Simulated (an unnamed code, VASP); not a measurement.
# Zr2NO2 in two plane-wave programs, part 2 of 2

Wanted: the spread between two codes on one cell, functional and k mesh. Of the first pair: The structure shown is the end of the unnamed-code relaxation below.

VASP 6.6.1 and the unnamed code.

So far. Step 3 (VASP: single point, LDA, relaxed cell, pair 1): The run ends at a pressure of 0.12 GPa, with forces up to 0.044 eV/Å.

## Step 5: unnamed code: relaxation, LDA

Level of this step: the unnamed code beside VASP: Kohn-Sham DFT, plane waves, LDA (unnamed code).

The two programs are compared at the cell with which this relaxation starts, whose forces are those of its first step.

The structure compared here is the start of the unnamed-code relaxation; VASP solves that cell, so the two are compared at the walk's first step.

input.yaml reads:

```yaml
crystal:
  lattice:
    - [3.3, 0.0, 0.0]
    - [-1.65, 2.85788, 0.0]
    - [0.0, 0.0, 20.0]
  atoms:
    - { symbol: "N", position: [0.0, 0.0, 0.5] }
    - { symbol: Zr, position: [0.333333, 0.666667, 0.56] }
    - { symbol: Zr, position: [0.666667, 0.333333, 0.44] }
    - { symbol: O, position: [0.666667, 0.333333, 0.61] }
    - { symbol: O, position: [0.333333, 0.666667, 0.39] }
  periodic: [true, true, false]
kpoints:
  mp_grid: { grid: [9, 9, 1] }
hamiltonian:
  xc: lda
scf:
  occupations: { method: gaussian, width: 0.1 }
output:
  forces: true
  stress: true
  eigenvalues: true
relax:
  adjacent_minimum: "off"
  f_tol: 0.05
  max_steps: 80
  cell: { stress_2d_tol: 0.02 }
```

Command:

```console
dft run input.yaml --threads 8 --pin off --max-ram 14336MiB --backend cpu --events-out ev --progress --plain --runs-dir out
```

Numbers of over 12 decimals in the logs are rounded to 6 here.

Output:

```text
[...]
cell:  # Å, volume = 290.5235 Å³
    - [3.207868, 0.0, 0]
    - [-1.603934, 2.778095, 0]
    - [0, 0, 32.6]
  atoms:
    - { symbol: N, position: [0, 0, 0.306748] }
    - { symbol: Zr, position: [0.333333, 0.666667, 0.347670] }
    - { symbol: Zr, position: [0.666667, 0.333333, 0.265827] }
    - { symbol: O, position: [0.666667, 0.333333, 0.377195] }
    - { symbol: O, position: [0.333333, 0.666667, 0.236302] }
[key lines of the parts left out:]
SCF converged after 6 iterations
Free energy (F): -9647.545214 eV
Fermi energy:    -5.154943 eV
P = ½ c Tr σ = -0.0081 N/m
```

The job ended after 12 s (8 threads of Arm Neoverse V1, shared host; peak memory 0.82 GiB).

## Step 6: VASP: single point, LDA, start cell, pair 2

The same cell, functional (in two slightly different forms), mesh and smearing now go to VASP, with its own data sets.

INCAR reads:

```
SYSTEM = Zr2NO2
PREC = Accurate
ENCUT = 520
EDIFF = 1E-06
NELM = 120
ISMEAR = 0
SIGMA = 0.1
LREAL = .FALSE.
ALGO = Normal
GGA = PW92
NBANDS = 26
LASPH = .TRUE.
LORBIT = 11
LWAVE = .FALSE.
LCHARG = .FALSE.
ISIF = 2
LDIPOL = .TRUE.
IDIPOL = 3
DIPOL = 0.5 0.5 0.307
LVHAR = .TRUE.
GGA_COMPAT = .FALSE.
NELMDL = -8
KPAR = 2
```

POSCAR reads:

```
Zr2NO2
1.0
    3.2999980000      0.0000000000      0.0000000000
   -1.6499990000      2.8578820000      0.0000000000
    0.0000000000      0.0000000000     32.6000000000
N Zr O
1 2 2
Direct
    0.0000000000      0.0000000000      0.3067484663
    0.3333333333      0.6666666667      0.3435582823
    0.6666666667      0.3333333333      0.2699386504
    0.6666666667      0.3333333333      0.3742331289
    0.3333333333      0.6666666667      0.2392638038
```

KPOINTS reads:

```
Automatic mesh
0
Gamma
9 9 1
0 0 0
```

Potentials, in the order of the species: N, Zr_sv and O (LDA family, release 64).

Command:

```console
mpirun -np 2 vasp_std
```

Output:

```text
[banner, memory and clock lines left out]
running    2 mpi-ranks, on    1 nodes
[...]
[... a notice as in an earlier step ...]

 LDA part: xc-table for (Slater(with rela. corr.)+PW92), standard interpolation
 POSCAR, INCAR and KPOINTS ok, starting setup
[...]
entering main loop
       N       E                     dE             d eps       ncg     rms          rms(c)
DAV:   1     0.440460573702E+03    0.44046E+03   -0.19298E+04   760   0.125E+03
DAV:   2    -0.109106526796E+01   -0.44155E+03   -0.43326E+03   812   0.353E+02
DAV:   3    -0.579278124627E+02   -0.56837E+02   -0.56383E+02   892   0.121E+02
DAV:   4    -0.609815218067E+02   -0.30537E+01   -0.30472E+01   998   0.271E+01
[...]
DAV:  24    -0.519191525120E+02   -0.56272E-05   -0.23939E-07   428   0.151E-03    0.252E-04
DAV:  25    -0.519191540629E+02   -0.15509E-05   -0.53916E-08   332   0.973E-04    0.146E-04
DAV:  26    -0.519191548307E+02   -0.76782E-06   -0.35829E-08   346   0.684E-04
   1 F= -.51919155E+02 E0= -.51913392E+02  d E =-.115262E-01
```

OUTCAR, selected parts (step 6):

```text
  Total       -4.7431618     -4.7431614      4.3226049     -0.0000000     -0.0000000      0.0000000
  in kB      -24.7174093    -24.7174076     22.5258172     -0.0000000     -0.0000000      0.0000000
  external PRESSURE =      -8.9696666 kB  Pullay stress =       0.0000000 kB

 POSITION                                       TOTAL-FORCE (eV/Angst)
 -----------------------------------------------------------------------------------
      0.00000      0.00000     10.00000        -0.000000     -0.000000     -0.000000
     -0.00000      1.90525     11.20000        -0.000000     -0.000000      3.607185
      1.65000      0.95263      8.80000         0.000000      0.000000     -3.607185
      1.65000      0.95263     12.20000         0.000000     -0.000000     -0.968743
     -0.00000      1.90525      7.80000        -0.000000      0.000000      0.968743
 -----------------------------------------------------------------------------------
    total drift:                                0.000000     -0.000000      0.000087

  FREE ENERGIE OF THE ION-ELECTRON SYSTEM (eV)
  ---------------------------------------------------
  free  energy   TOTEN  =       -51.9191548307 eV

  energy  without entropy=      -51.9076285900  energy(sigma->0) =      -51.91339171

[... 3 further parts left out ...]
[key lines of the parts left out:]
E-fermi :  -2.9754
```

The run ends at a pressure of -0.90 GPa, with forces up to 3.6 eV/Å.

## Step 7: Comparison

What differs besides the data sets and the points named for the pairs above, as far as they apply: the unnamed code takes its cutoff from its data sets, VASP runs at 520 eV. Total energies have different zeros and are not compared.

Forces (eV/Å; atoms numbered as in POSCAR):

| atom | unnamed code x, y, z | VASP x, y, z |
| --- | --- | --- |
| N1 | 0.000, 0.000, 0.000 | 0.000, 0.000, 0.000 |
| Zr2 | 0.000, 0.000, 3.598 | 0.000, 0.000, 3.607 |
| Zr3 | 0.000, 0.000, -3.598 | 0.000, 0.000, -3.607 |
| O4 | 0.000, 0.000, -1.000 | 0.000, 0.000, -0.969 |
| O5 | 0.000, 0.000, 1.000 | 0.000, 0.000, 0.969 |

The forces differ by 12 meV/Å r.m.s., which is 0.9 % of the r.m.s. force of 1.364 eV/Å (both taken over all components). Where the cell holds vacuum, a pressure given here is an average over it and none of the material.

## Step 8: unnamed code: relaxation, LDA

This run makes the geometry at which the two programs are then compared.

The structure compared here is the end of the unnamed-code relaxation.

This is the run of step 5 again, met here at its other cell.

## Step 9: VASP: single point, LDA, relaxed cell, pair 3

The same cell, functional (in two slightly different forms), mesh and smearing now go to VASP, with its own data sets.

INCAR is that of step 6.

POSCAR reads:

```
Zr2NO2
1.0
    3.2078681511      0.0000000000      0.0000000000
   -1.6039340756      2.7780953109      0.0000000000
    0.0000000000      0.0000000000     32.6000000000
N Zr O
1 2 2
Direct
    0.0000000000      0.0000000000      0.3067484663
    0.3333333333      0.6666666667      0.3476695663
    0.6666666667      0.3333333333      0.2658273662
    0.6666666667      0.3333333333      0.3771953871
    0.3333333333      0.6666666667      0.2363015454
```

KPOINTS is that of step 6.

Command:

```console
mpirun -np 2 vasp_std
```

Output:

```text
[... set-up lines as in an earlier step ...]
 entering main loop
       N       E                     dE             d eps       ncg     rms          rms(c)
DAV:   1     0.439802861893E+03    0.43980E+03   -0.19442E+04   744   0.126E+03
DAV:   2    -0.464045003616E+01   -0.44444E+03   -0.43715E+03   830   0.354E+02
DAV:   3    -0.583884188067E+02   -0.53748E+02   -0.53414E+02   892   0.119E+02
DAV:   4    -0.613764854043E+02   -0.29881E+01   -0.29796E+01   990   0.266E+01
[...]
DAV:  25    -0.524452875381E+02   -0.21862E-05   -0.71801E-08   350   0.110E-03    0.197E-04
DAV:  26    -0.524452887351E+02   -0.11970E-05   -0.49069E-08   356   0.737E-04    0.123E-04
DAV:  27    -0.524452892350E+02   -0.49989E-06   -0.17410E-08   336   0.480E-04
   1 F= -.52445289E+02 E0= -.52440038E+02  d E =-.105032E-01
```

Hardware: 2 MPI ranks of Intel Xeon Platinum 8488C (Sapphire Rapids), shared host.

OUTCAR, selected parts (step 9):

```text
  Total        0.2560166      0.2560166      0.1130755     -0.0000000     -0.0000000      0.0000000
  in kB        1.4118788      1.4118788      0.6235880     -0.0000000     -0.0000000      0.0000000
  external PRESSURE =       1.1491152 kB  Pullay stress =       0.0000000 kB

 POSITION                                       TOTAL-FORCE (eV/Angst)
 -----------------------------------------------------------------------------------
      0.00000      0.00000     10.00000        -0.000000      0.000000      0.000000
     -0.00000      1.85206     11.33403        -0.000000      0.000000     -0.005222
      1.60393      0.92603      8.66597         0.000000     -0.000000      0.005222
      1.60393      0.92603     12.29657        -0.000000     -0.000000      0.043545
     -0.00000      1.85206      7.70343         0.000000      0.000000     -0.043545
 -----------------------------------------------------------------------------------
    total drift:                                0.000000     -0.000000      0.000106

  FREE ENERGIE OF THE ION-ELECTRON SYSTEM (eV)
  ---------------------------------------------------
  free  energy   TOTEN  =       -52.4452892350 eV

  energy  without entropy=      -52.4347860303  energy(sigma->0) =      -52.44003763

[... 1 part as in an earlier step ...]

[... 2 further parts left out ...]
[key lines of the parts left out:]
E-fermi :  -2.1635
```

The run ends at a pressure of 0.11 GPa, with forces up to 0.044 eV/Å.

## Step 10: Side by side

The largest component of a force difference here is 44 meV/Å. Where the cell holds vacuum, a pressure given here is an average over it and none of the material.

## Step 11: Outcome

| Property | Result |
| --- | --- |
| r.m.s. force difference (single point, LDA, relaxed cell, pair 1) | 16 meV/Å |
| r.m.s. force difference (single point, LDA, start cell, pair 2) | 0.89 % of the r.m.s. force |
| r.m.s. force difference (single point, LDA, relaxed cell, pair 3) | 16 meV/Å |

**Reading.** The r.m.s. force difference is 16 meV/Å (single point, LDA, relaxed cell, pair 3), beyond the 12 meV/Å picked in this series as the mark of a large difference. What causes the difference of the single point, LDA, relaxed cell, pair 1 pair stays open here. What causes the difference of the single point, LDA, relaxed cell, pair 3 pair stays open here. 2 further pairs of this series are not shown here. How closely two codes agree says nothing of how well the functional describes the real material.

[Lines on the potential files, build, host, timing and source positions are cut from VASP's logs without a mark.]

[Logs are printed without paths, hosts, clocks, repeated set-up lines and the standing remarks that a program may print on its own settings, such as how far it seeks lower states.]

[Hosts, paths, dates, database ids (printed as entryN), source tags and the programs' standing remarks are cut or masked in the printed files.]
